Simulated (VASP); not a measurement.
Write the native input for VASP 6.6.1 that does the following.

* Task: single point
* Functional: PBEsol
* Potentials or basis: VASP PAW PBE potentials, release 64 (Lu, Pd)
* Cutoff: 520 eV
* k mesh: 5 × 5 × 1
* Occupations: fermi-dirac, width 0.1 eV
* Spin: no spin polarisation
* Dipole correction: yes
* Further INCAR settings: ALGO = Normal; EDIFF = 1e-06; NBANDS = 43

The structure of LuPd lies in POSCAR:

```
LuPd
1.0
    3.4150000000      0.0000000000      0.0000000000
    0.0000000000      3.4150000000      0.0000000000
    0.0000000000      0.0000000000     11.1225000000
Lu Pd
2 2
Direct
    0.0000000000      0.0000000000      0.2697235334
    0.0000000000      0.0000000000      0.5767588222
    0.5000000000      0.5000000000      0.4232411778
    0.5000000000      0.5000000000      0.7302764666
```

One way to write it, as run:

INCAR

```
  PREC = Accurate
  ENCUT = 520
  EDIFF = 1E-6
  ISMEAR = -1
  SIGMA = 0.1
  LREAL = F
  LASPH = T
  NELM = 60
  ALGO = Normal
  ISIF = 2
  LWAVE = F
  LCHARG = F
  LDIPOL = T
  IDIPOL = 3
  DIPOL = 0.5 0.5 0.500
  GGA = PS
  NBANDS = 43
```

KPOINTS

```
regular mesh
0
Gamma
  5 5 1
```

Potentials or basis: VASP PAW PBE potentials, release 64 (Lu, Pd).

Command:

```sh
$ cat potpaw_PBE.64/Lu/POTCAR potpaw_PBE.64/Pd/POTCAR > POTCAR
$ mpirun -np 1 vasp_std > vasp.out
```

It gave:

```yaml
Largest_force: 1.302 eV/Å
Band_gap_on_the_k_mesh: 0.06 eV, direct
```

Caveat: the PAW data sets were made with another functional, which shifts forces and pressure a little; spin-orbit coupling is left out, which moves the levels of the heavy elements.

It took 47 s on 1 thread of Intel(R) Xeon(R) Platinum 8375C CPU @ 2.90GHz (Ice Lake) (shared host), peak memory 0.25 GiB.

Refining the calculation:

There is a warning in the output of the VASP run above:

```
The minimum charge density times volume of the cell along the axis
of the dipole correction is larger 1E-1, which could mean that your
workfunction is not accurate as there is no field free region in
your cell. Please consider either increasing the size of your cell
along the dipole correction (vacuum dimension) or perhaps
increasing the precision of your calculation.
```

The vacuum is too thin. The density hasn't died away where the dipole correction puts its step in the potential, so the correction isn't reliable.

The run was repeated with 8 Å more vacuum around the slab, and nothing else changed.

The warning no longer appears.

|  | first run | second run |
| --- | --- | --- |
| dipole moment along the normal (e·Å) | 0.116 | 0.066 |
| energy per atom, σ → 0 (eV) | -5.6757 | -5.6574 |
| largest force on an atom (eV/Å) | 1.302 | 1.336 |

With the change the energy per atom rises by 0.0183 eV and the dipole moment falls by 0.050 e·Å. As far as this setting goes, the second run's values are the better ones. The other settings are as before, and weren't tested.

Both runs used VASP 6.6.1, the later one in a build with local bug fixes that don't change this comparison. The second took 93 s on one core of an Intel Xeon 6975P-C, on a shared host.
